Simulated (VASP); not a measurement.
# MgO (vib): single point with LDA

**What was measured.**

From “Electronic structure of alkaline earth and post-transition metal oxides”, 2009, arxiv:0908.1581, for a bulk crystal of MgO: band gap 7.83 eV.

The system is MgO (vib).

```
CELL_PARAMETERS angstrom
0.00000 2.08035 2.08035
2.08035 0.00000 2.08035
2.08035 2.08035 0.00000
ATOMIC_POSITIONS crystal
Mg 0.00000 0.00000 0.00000
O 0.50000 0.50000 0.50000
```

```json
{
  "Program": "VASP 6.6.1",
  "Task": "single point",
  "Functional": "LDA",
  "Potentials or basis": "VASP PAW LDA potentials, release 64 (Mg_sv, O)",
  "Cutoff": "600 eV",
  "k mesh": "8 × 8 × 8",
  "Occupations": "gaussian, width 0.02 eV",
  "Spin": "no spin polarisation",
  "Dipole correction": "no",
  "Further INCAR settings": "ALGO = Normal; EDIFF = 1e-06; NBANDS = 15"
}
```

The pressure is 0.2 GPa. The band gap on the k mesh is 5.05 eV, direct.

Levels at points of the mesh, in eV from the valence-band top:
| k point | band 4 | band 5 | band 6 | band 7 | band 8 | band 9 | band 10 | band 11 | band 12 | band 13 |
| --- | --- | --- | --- | --- | --- | --- | --- | --- | --- | --- |
| (0.00, 0.00, 0.00) | -38.68 | -17.18 | 0.00 | 0.00 | 0.00 | 5.05 | 15.72 | 15.72 | 15.72 | 19.85 |
| (0.50, 0.00, 0.00) | -38.69 | -15.70 | -4.85 | -0.71 | -0.71 | 7.97 | 12.84 | 16.38 | 16.38 | 21.20 |
| (0.50, 0.50, 0.00) | -38.72 | -15.47 | -4.27 | -1.42 | -1.42 | 8.92 | 10.16 | 13.28 | 19.20 | 19.20 |

Run time: 6.4 s on 1 thread of Intel(R) Xeon(R) Platinum 8375C CPU @ 2.90GHz (Ice Lake) (shared host), peak memory 0.12 GiB.

Measured gap of MgO: 7.83 eV (quoted in “Electronic structure of alkaline earth and post-transition metal oxides”, 2009, arxiv:0908.1581). This calculation gives 5.05 eV (-2.78 eV). The value is that of LDA, without temperature or zero-point motion. Semilocal functionals fall short of measured gaps as a rule.

Caveat: the cutoff is under 1.25 times the usual one of these potentials, so pressure, stress and relaxed cells hold a basis-set (Pulay) error.

Follow-up:

A setting needs another look in the VASP run above. ENCUT = 600 eV leaves little margin over the default cutoff (ENMAX) of the Mg_sv potential. An incomplete basis shows most in the stress, where it acts as a false pressure (Pulay stress), and so also in a relaxed cell. The usual choice for stresses is about 1.3 times the largest ENMAX.

The run was repeated with this line in the INCAR, all else as before:

```
ENCUT = 650
```

|  | first run | second run |
| --- | --- | --- |
| pressure (GPa) | 0.20 | -0.19 |
| gap on the k mesh (eV) | 5.05 | 5.05 |

With the change the pressure falls by 0.39 GPa. As far as this setting goes, the second run's values are the better ones. The other settings and the input cell are as before, and weren't tested.

Both runs used VASP 6.6.1, the later one in a build with local bug fixes that don't change this comparison. The second took 8.5 s on one core of an Intel Xeon Platinum 8375C, on a shared host.

Launch command:

```sh
cat potpaw_LDA.64/Mg_sv/POTCAR potpaw_LDA.64/O/POTCAR > POTCAR
mpirun -np 1 vasp_std > vasp.out
```
